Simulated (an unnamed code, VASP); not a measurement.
# Cross-check of SnPHO3 between VASP and the unnamed code

One calculation is typed for both programs; each brings its own data sets. How far apart do they land? The cell is taken from a series of runs on this material, whose earlier steps may have relaxed, scaled, displaced or heated it; both programs get it as it stands.

Calculated with the unnamed code; plane waves, with VASP 6.6.1 beside it; PBE0 form with 40 % exact exchange.

### Step 1. Set-up

It takes space group Cc (No. 9, monoclinic). Conventional cell: a = 7.076 Å, b = 12.347 Å, c = 4.682 Å, α = 90.00°, β = 120.93°, γ = 90.00°. Nearest to Sn lie 3 O at 2.17 to 2.24 Å. H has 1 P at 1.41 Å nearest. P has 1 H at 1.41 Å and 3 O at 1.54 to 1.55 Å nearest. O has 1 P at 1.54 Å and 1 Sn at 2.24 Å nearest. Nearest to O lie 1 P at 1.54 Å and 1 Sn at 2.17 Å. Nearest to O lie 1 P at 1.55 Å and 1 Sn at 2.19 Å. Farther neighbours and most contacts between anions are not listed.

### Step 2. The unnamed code: G0W0 gap, PBE0 form with 40 % exact exchange

The unnamed code runs on its PAW soft_1 files.

Quasiparticle shifts depend on high empty states and on the cores, so they are the hardest test of two PAW sets.

Contents of input.yaml:

```yaml
crystal:
  lattice:
    - [3.53785, -6.1734, 0.0]
    - [3.53785, 6.1734, 0.0]
    - [-2.4064519505, 0.0, 4.0161146174]
  atoms:
    - { symbol: Sn, position: [0.0346348397, 0.7576168482, 0.9413116492] }
    - { symbol: Sn, position: [0.7576168482, 0.0346348397, 0.4413116492] }
    - { symbol: H, position: [0.4125363365, 0.3019608886, 0.896928282] }
    - { symbol: H, position: [0.3019608886, 0.4125363365, 0.396928282] }
    - { symbol: P, position: [0.6386177545, 0.3656956079, 0.108934328] }
    - { symbol: P, position: [0.3656956079, 0.6386177545, 0.608934328] }
    - { symbol: O, position: [0.762687513, 0.6070401173, 0.4190579079] }
    - { symbol: O, position: [0.6070401173, 0.762687513, 0.9190579079] }
    - { symbol: O, position: [0.5656347291, 0.1431609431, 0.173991049] }
    - { symbol: O, position: [0.1431609431, 0.5656347291, 0.673991049] }
    - { symbol: O, position: [0.7922713772, 0.3988630448, 0.916646784] }
    - { symbol: O, position: [0.3988630448, 0.7922713772, 0.416646784] }
kpoints:
  mp_grid: { grid: [2, 2, 4] }
hamiltonian:
  xc: { exchange: pbe, correlation: pbe, exx: { coeff: 0.4 } }
  pseudopotentials: { kind: paw, paw: { folder: soft_1 } }
scf:
  occupations: { method: fixed }
gw:
  n_empty_bands: 731
  ecut_chi: 150.0
  qp_bands: [v4, c4]
  qp_kpoints: band_edges
  screening: { model: contour_deformation }
```

Run with:

```
> dft run input.yaml --threads 2 --pin off --max-ram 92160MiB --backend cuda --events-out ev --progress --plain --runs-dir out --devices 1 --max-vram 13GiB
```

Numbers of over 12 decimals in the logs are rounded to 6 here.

Output:

```text
GPUs: using 1 of 1 available (devices: 1).
Engine: dft, x86_64-unknown-linux-gnu
Pseudopotentials: kind: paw
Pseudopotential: Sn, paw, valence charge 14, recommended cutoff 420 eV (normal), soft_1/Sn.paw
Pseudopotential: H, paw, valence charge 1, recommended cutoff 420 eV (normal), soft_1/H.paw
Pseudopotential: P, paw, valence charge 5, recommended cutoff 420 eV (normal), soft_1/P.paw
Pseudopotential: O, paw, valence charge 6, recommended cutoff 420 eV (normal), soft_1/O.paw
Functional definition: unnamed
  parameter a_1 = 0.4
  exchange = (1 - a_1)*pbe_x + a_1*exact_x
  correlation = pbe_c
davidson cushion auto → on  (no smearing: the cushion is to keep the highest requested band from converging to the state above it; pin scf.eigensolver.cushion to override)
device memory: the entry about to start is reckoned to put 2.1 GiB on a device that reports 49.7 GiB free (of which the cap on the GPU budget leaves the run 13.0 GiB)
GPU FFT provider: cuFFT
GPU libraries: cuBLAS 13.8.2, cuFFT 12.4.0, cuSOLVER 12.3.4
Crystal: 12 atoms, lattice volume = 175.428 Å³
Basis set: ecut = 420 eV, 3423 PW (Γ)
Bands: 50, of which v1, the nominal top of the filled ones, is band 38 counted from 1 (37 counted from 0)
Symmetry: 2 space group operations
Space group: Cc (ITA 9), of the structure as read, at distance tolerance 5.6e-5 Å
k-points: 9 of 16 (time reversal used)
Non-local potential: Sn, projectors of the file, l = 0: 2, l = 1: 2, l = 2: 2, l = 3: 1
Non-local potential: H, projectors of the file, l = 0: 2, l = 1: 1
Non-local potential: P, projectors of the file, l = 0: 2, l = 1: 2, l = 2: 1
Non-local potential: O, projectors of the file, l = 0: 2, l = 1: 2, l = 2: 1
PAW form: soft (Blöchl's): semilocal exchange-correlation on the pseudo side does not see the compensation charge
PAW frozen core: Sn, regenerated for the run's functional, and the local potential with it (the file was generated under x = pbe(κ = 0.804, μ = 0.219515), c = pbe(β = 0.066725))
PAW frozen core: P, regenerated for the run's functional, and the local potential with it (the file was generated under x = pbe(κ = 0.804, μ = 0.219515), c = pbe(β = 0.066725))
PAW frozen core: O, regenerated for the run's functional, and the local potential with it (the file was generated under x = pbe(κ = 0.804, μ = 0.219515), c = pbe(β = 0.066725))
PAW one-centre angular grid: Sn, 590 points (default); XC on 64 Gauss nodes
PAW one-centre angular grid: H, 110 points (default); XC on 64 Gauss nodes
PAW one-centre angular grid: P, 110 points (default); XC on 64 Gauss nodes
PAW one-centre angular grid: O, 110 points (default); XC on 64 Gauss nodes
Initial density: superposition of atomic densities (chi_scale 0.1, normalization cell, long waves kept (reshape's long-wave potential 0.29 eV rms))
Initial wavefunctions: pseudopotential atomic-orbital guess
GPU buffer pool allocated for 73728 grid points (all kernels)
GPU transforms: local potential and band sums: pruned to the plane-wave sphere, on 48×48×32
Functional: x = pbe(κ = 0.804, μ = 0.219515), c = pbe(β = 0.066725), warm-up for x = 0.6 pbe(κ = 0.804, μ = 0.219515) + 0.4 exact, c = pbe(β = 0.066725)
SCF iter   1: F=—  HF=-17002.173439 eV  |F-HF|=—  |Δ(HF+E_count)|=         —  Δρ=7.83e-2  dr2=9.59e0  ethr=1.00e-1  ⟨swp⟩=5.6  Hψ=1524  notcnv=0
preconditioner: auto → none  [insulator: Δε(μ)=3.882 eV  Ē_g=17.931 eV  n_scr=42 (ndim 8)  ℏωp=24.4 eV  f_vac=0.044]
SCF iter   2: F=—  HF=-16999.826832 eV  |F-HF|=—  |Δ(HF+E_count)|=    2.35e0  Δρ=3.68e-2  dr2=1.38e0  ethr=1.26e-2  ⟨swp⟩=3.3  Hψ=1302  notcnv=0
SCF iter   3: F=—  HF=-16999.656772 eV  |F-HF|=—  |Δ(HF+E_count)|=   1.70e-1  Δρ=1.73e-2  dr2=4.45e-1  ethr=1.82e-3  ⟨swp⟩=3.1  Hψ=1279  notcnv=0
SCF iter   4: F=—  HF=-16999.594958 eV  |F-HF|=—  |Δ(HF+E_count)|=   6.18e-2  Δρ=6.77e-3  dr2=5.36e-2  ethr=5.86e-4  ⟨swp⟩=3.0  Hψ=1147  notcnv=0
SCF iter   5: F=—  HF=-16999.592774 eV  |F-HF|=—  |Δ(HF+E_count)|=   2.18e-3  Δρ=2.99e-3  dr2=1.33e-2  ethr=7.06e-5  ⟨swp⟩=3.0  Hψ=1221  notcnv=0
iter 6 solved again at ethr=6.80e-7 eV; its pass at ethr=1.75e-5 eV (dr2=5.17e-4 eV) is discarded
SCF iter   6: F=-16999.590791 eV  HF=-16999.590788 eV  |F-HF|=2.64e-6  |Δ(HF+E_count)|=   1.99e-3  Δρ=7.49e-4  dr2=5.77e-4  ethr=6.80e-7  ⟨swp⟩=3.9  Hψ=2300  notcnv=0
SCF 1 stopped early in 6 iterations: F = -16999.590791 eV  dr2 = 5.77e-4
  greatest PAW one-centre occupation: 0.993 electrons in one spin orbital (limit 2), on the Sn atom at site 1 (counted from 0), in its partial waves of l = 2
device memory: the entry about to start is reckoned to put 2.7 GiB on a device that reports 48.8 GiB free (of which the cap on the GPU budget leaves the run 13.0 GiB)
GPU FFT provider: cuFFT
GPU libraries: cuBLAS 13.8.2, cuFFT 12.4.0, cuSOLVER 12.3.4
Initial density: handed on by an earlier stage of this run
Initial wavefunctions: those handed on with the density
[...]
E_aug_tail   = 0.003057  (compensation charges beyond the density's cutoff)
  E_ewald      = -4028.393175
  E_core_change = 0.392937  (= ΣΔE_core)
  E_smearing   = -0.000000  (= −TS)
  E_closure    = 0.000000  (closes the sum)
  Σ components = -17011.821901   (vs F -17011.821901, Δ=0.00e0)
--- Band table (eV; the first three rows and the last of 9) ---
  k-point 0: bands = [... 34 lower, 0.2044, 0.2676, 1.7290, 2.9289, 9.5005, 10.8723, 10.9324, 11.1811, ... 3 higher]
  k-point 1: bands = [... 34 lower, 0.1758, 0.5173, 1.5975, 2.5794, 9.4988, 10.1201, 10.9490, 11.5884, ... 3 higher]
  k-point 2: bands = [... 34 lower, 0.5624, 0.5624, 1.9138, 1.9138, 9.2184, 9.2184, 11.4103, 11.4103, ... 3 higher]
  k-point 8: bands = [... 34 lower, 0.5652, 0.5652, 1.9866, 1.9866, 9.2756, 9.2756, 10.8693, 10.8693, ... 3 higher]
  guard bands above this table: 5 of the run's 50 bands. The solve was not asked for them (output.publish_guard_bands: true or output.eigenvalues: true publishes all)
--- G₀W₀: contour deformation, 6 samples at zero and on the imaginary axis and 1 off it, 16 q-points, 731 empty bands' worth ---
  eigenvalues of the whole cell's RPA ε∞ on this k-mesh (on a slab, of 1 + 4πα/V) = 2.4558, 2.5064, 2.5420; static W/v taken at q = 0 is 0.399276
  bands read: the sum over 769 bands ends inside a degenerate multiplet in 2 slots, whose members it reads at an even weight; the widest, k=2: bands 769 to 770 (counted from 1) at 1/2 each
  gw.qp_kpoints: band_edges: 8 of 9 stored k-points solved, in 1 pass; an edge of the gap read off the rows below is read off those points alone
    valence top: of the k-points left out ik 7 came nearest to being solved in a further pass, in band 38 (counted from 1, as in the quasiparticle table): it holds the edge there only if its correction is more favourable than any solved in that band by at least 0.804 eV; those differ by 0.144 eV
    conduction bottom: of the k-points left out ik 7 came nearest to being solved in a further pass, in band 39 (counted from 1, as in the quasiparticle table): it holds the edge there only if its correction is more favourable than any solved in that band by at least 0.553 eV; those differ by 0.069 eV
    ik  band        ε_KS         Σx   Σc(E_QP)       V_xc       Z   E_QP_lin       E_QP  E_QP is
     0    35      0.2044   -25.7350     3.5740   -22.6938  0.8171     0.7350     0.7371  root
     0    36      0.2676   -24.0587     3.0115   -21.3263  0.8278     0.5462     0.5467  root
     0    37      1.7290   -20.3108     1.6722   -18.5698  0.8461     1.6602     1.6602  root
     0    38      2.9289   -19.6621     1.1037   -18.4318  0.8527     2.8022     2.8023  root
     0    39      9.5005    -7.0370    -3.1690   -10.2105  0.8727     9.5050     9.5050  root
     0    40     10.8723    -8.5398    -3.2577   -11.8996  0.8624    10.9745    10.9744  root
     0    41     10.9324    -6.3534    -3.3309    -9.6592  0.8691    10.9074    10.9074  root
     0    42     11.1811    -7.7366    -3.3462   -11.1397  0.8634    11.2379    11.2379  root
     1    35      0.1758   -24.4268     3.1452   -21.6206  0.8250     0.5141     0.5149  root
     1    36      0.5173   -25.9334     3.5281   -22.9509  0.8184     1.0608     1.0629  root
     1    37      1.5975   -19.6404     1.5402   -18.0006  0.8474     1.4978     1.4979  root
     1    38      2.5794   -19.5158     1.1649   -18.2193  0.8519     2.4478     2.4479  root
     1    39      9.4988    -7.3002    -3.1706   -10.4807  0.8709     9.5086     9.5086  root
     1    40     10.1201    -6.7388    -3.0787    -9.8039  0.8681    10.1066    10.1066  root
     1    41     10.9490    -7.7464    -3.3302   -11.1406  0.8656    11.0129    11.0129  root
     1    42     11.5884    -7.9262    -3.3266   -11.3331  0.8648    11.6688    11.6687  root
     2    35      0.5624   -25.9477     3.4853   -22.9968  0.8190     1.0947     1.0967  root
     2    36      0.5624   -25.9477     3.4853   -22.9968  0.8190     1.0947     1.0967  root
     2    37      1.9138   -19.2221     1.2817   -17.8013  0.8501     1.7746     1.7747  root
     2    38      1.9138   -19.2221     1.2817   -17.8013  0.8501     1.7746     1.7747  root
     2    39      9.2184    -6.8135    -3.0026    -9.7965  0.8721     9.1988     9.1988  root
     2    40      9.2184    -6.8135    -3.0026    -9.7965  0.8721     9.1988     9.1988  root
     2    41     11.4103    -7.7149    -3.3080   -11.0880  0.8653    11.4754    11.4754  root
     2    42     11.4103    -7.7149    -3.3080   -11.0880  0.8653    11.4754    11.4754  root
[...]
8    35      0.5652   -25.6258     3.4236   -22.6928  0.8204     1.0542     1.0559  root
     8    36      0.5652   -25.6258     3.4236   -22.6928  0.8204     1.0542     1.0559  root
     8    37      1.9866   -19.2460     1.2506   -17.8484  0.8506     1.8394     1.8396  root
     8    38      1.9866   -19.2460     1.2506   -17.8484  0.8506     1.8394     1.8396  root
     8    39      9.2756    -6.7145    -2.9920    -9.6799  0.8730     9.2490     9.2490  root
     8    40      9.2756    -6.7145    -2.9920    -9.6799  0.8730     9.2490     9.2490  root
     8    41     10.8693    -7.5673    -3.2896   -10.9114  0.8667    10.9238    10.9238  root
     8    42     10.8693    -7.5673    -3.2896   -10.9114  0.8667    10.9238    10.9238  root
```

Run time: 2.2 min. Hardware: 1 × NVIDIA H100 80GB HBM3 (shared by up to 6 runs) with 2 threads of AMD EPYC 7R13 (Zen 3), shared host; peak memory 2.5 GiB.

### Correction: the share of exact exchange, and the frequency grid

Step 3, named below, is in a later part.

The two programs did not start from the same functional. The comparison was meant to have 40 % exact exchange, as the headings say and as the unnamed code was given, but the INCAR of VASP's run of step 3 has AEXX = 0.25. That is a valid input, so VASP had no reason to object, and the first comparison says nothing about the programs. The ground state, the empty bands and the GW step all have to be run again with the right share.

The frequency grid is coarse too. With NOMEGA = 64 and the range left to VASP, the grid reaches 200 eV, and near 10 eV its points lie 0.90 eV apart. A coarse grid also brings a wide broadening, because the default CSHIFT goes as OMEGAMAX/NOMEGA, and that shifts the quasiparticle levels.

The rerun takes more frequencies, sets the end of the grid's dense part (OMEGAMAX), and fixes CSHIFT so that grid and broadening can be tested one at a time. After a fresh ground state and empty bands, the GW step runs with these changes:

```diff
-AEXX = 0.25
+AEXX = 0.4
-NOMEGA = 64
+NOMEGA = 384
+MAXMEM = 1400
+OMEGAMAX = 30
+CSHIFT = 0.2
```

MAXMEM only caps each rank's memory. Started by `mpirun -np 8 vasp_std`, it gives these band edges in OUTCAR:

```text
 k-point   1 :       0.0000    0.0000    0.0000
  band No.  KS-energies  QP-energies   sigma(KS)   V_xc(KS)     V^pw_x(r,r')   Z            occupation Imag(sigma)
    ...
     38       0.1549       0.0530     -16.2653     -16.1457     -17.3439       0.8523       2.0000      -0.0132
    ...
 k-point   7 :       0.0000    0.0000    0.5000
  band No.  KS-energies  QP-energies   sigma(KS)   V_xc(KS)     V^pw_x(r,r')   Z            occupation Imag(sigma)
    ...
     39       6.4871       6.5207      -8.3619      -8.4004      -5.4284       0.8711       0.0000      -0.0354
```

The series that tests it:

| run | NOMEGA | OMEGAMAX (eV) | CSHIFT (eV) | spacing near 10 eV (eV) | gap (eV) |
| --- | --- | --- | --- | --- | --- |
| first run | 64 | default | default | 0.90 | 6.074 |
| with AEXX mended | 64 | default | default | 0.90 | 6.479 |
| test | 192 | 30 | 0.4 | 0.30 | 6.474 |
| test | 192 | 30 | 0.2 | 0.30 | 6.471 |
| rerun | 384 | 30 | 0.2 | 0.15 | 6.468 |

Doubling the grid from 192 to 384 points moves the gap by 3 meV. Halving the broadening from 0.4 to 0.2 eV moves it by 3 meV. That leaves about 0.02 eV of doubt from the frequency integration. The first run was on 8 MPI ranks of AMD EPYC 9R45 (Zen 5), shared host. The new runs used another build of VASP 6.6.1, on 8 MPI ranks of AMD EPYC (Zen 4) in a virtual machine, shared host.

The quasiparticle gap on this mesh is 6.47 eV, not 6.07 eV: the first set-up put it 0.39 eV (6 %) too low. The smallest direct gap goes from 6.35 to 6.76 eV. Convergence in the bands, the response cutoff and the k mesh is a separate matter, which this test doesn't settle.

(Part 1 of 2 ends here.)

[Lines on the potential files, build, host, timing and source positions are cut from VASP's logs without a mark.]

[Logs are printed without paths, hosts, clocks, repeated set-up lines and the standing remarks that a program may print on its own settings, such as how far it seeks lower states.]

[Hosts, paths, dates, database ids (printed as entryN), source tags and the programs' standing remarks are cut or masked in the printed files.]

[VASP runs that did not converge can be left out without a line of their own.]
